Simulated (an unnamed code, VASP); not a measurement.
**Two plane-wave programs on Te3P**

```xyz
4
Lattice="4.8198 0.0000 0.0000 0.0000 4.8198 0.0000 0.0000 0.0000 4.7703" Properties=species:S:1:pos:R:3 pbc="T T T"
Te    0.0000    2.4099    2.3851
Te    2.4099    0.0000    2.3851
Te    2.4099    2.4099    0.0000
P     0.0000    0.0000    0.0000
```

Alike in both runs: task relaxation of cell and atoms; functional PBE; k mesh 4 × 4 × 4; occupations gaussian, width 0.1 eV; no spin polarisation.

|  | VASP | unnamed code |
| --- | --- | --- |
| version | VASP 6.6.1 | unnamed code |
| potentials or method | VASP PAW PBE potentials, release 64 (Te, P), cutoff 600 eV | scalar-relativistic, plane waves, PAW |
| valence electrons in the cell | 23 | 53 |

|  | VASP | unnamed code | unnamed code less VASP |
| --- | --- | --- | --- |
| gap on the k mesh at the Fermi level, each at its own relaxed structure (eV) | none | none | - |
| relaxed volume (Å³/atom) | 25.34 | 25.21 | -0.132 |
| relaxed length of the cell vector where the two differ most in proportion (Å) | 3.321 | 3.871 | +0.5498 |

A gap of «none» marks a metal or a gap that the smearing closes. One of these differences is far larger than is usual between the two programs; its cause wasn't traced. VASP's potentials hold 23 valence electrons a cell and the unnamed code's 53, so a difference there can come from the potentials and not from the codes.

Neither program's run includes spin-orbit coupling. Noted on VASP's run: too few bands were computed for a metal, which may touch its energy and stress.

How long it took:

|  | VASP | unnamed code |
| --- | --- | --- |
| wall time | not given | 28 s |
| run on | 1 core | 1 thread |
| processor | Intel Xeon 8259CL | Arm Neoverse V2 |
| launch command | `mpirun -np 1 vasp_std > vasp.out` | `dft run input.yaml --threads 1 --pin off --max-ram 2560MiB --backend cpu --events-out ev --progress --plain --runs-dir out` |

Each run was timed once on a shared host, so it is rough. The unnamed code's time covers its whole relaxation, of 9 steps. The unnamed code was a development build. These times show the scale of the cost.

Refining the calculation:

There is a warning in the output of the VASP run above:

```
Your highest band is occupied at some k-points! Unless you are
performing a calculation for an insulator or semiconductor, without
unoccupied bands, you have included TOO FEW BANDS!! Please increase
the parameter NBANDS in file INCAR to ensure that the highest band
is unoccupied at all k-points. It is always recommended to include
a few unoccupied bands to accelerate the convergence of
molecular-dynamics runs (even for insulators or semiconductors),
since the presence of unoccupied bands improves wavefunction
prediction and helps to suppress 'band-crossings'.
```

With 15 bands the highest one wasn't always empty. A run without an empty band can't tell whether further states should be occupied, and if they should, its results are off.

So the calculation was run again with this line in the INCAR, and nothing else changed:

```
NBANDS = 21
```

The warning no longer appears.

|  | first run | second run |
| --- | --- | --- |
| energy per atom, σ → 0 (eV) | -3.1542 | -3.1576 |
| relaxed volume per atom (Å³) | 25.34 | 25.34 |
| relaxed length of the third cell vector (Å) | 3.321 | 3.324 |

With the change the energy per atom falls by 0.0034 eV. As far as this setting goes, the second run's values are the better ones. But the second run ends far from its input cell, whose plane waves it kept, so it should be relaxed again from there. The other settings and the input cell are as before, and weren't tested.

Both runs used VASP 6.6.1, the later one in a build with local bug fixes that don't change this comparison.
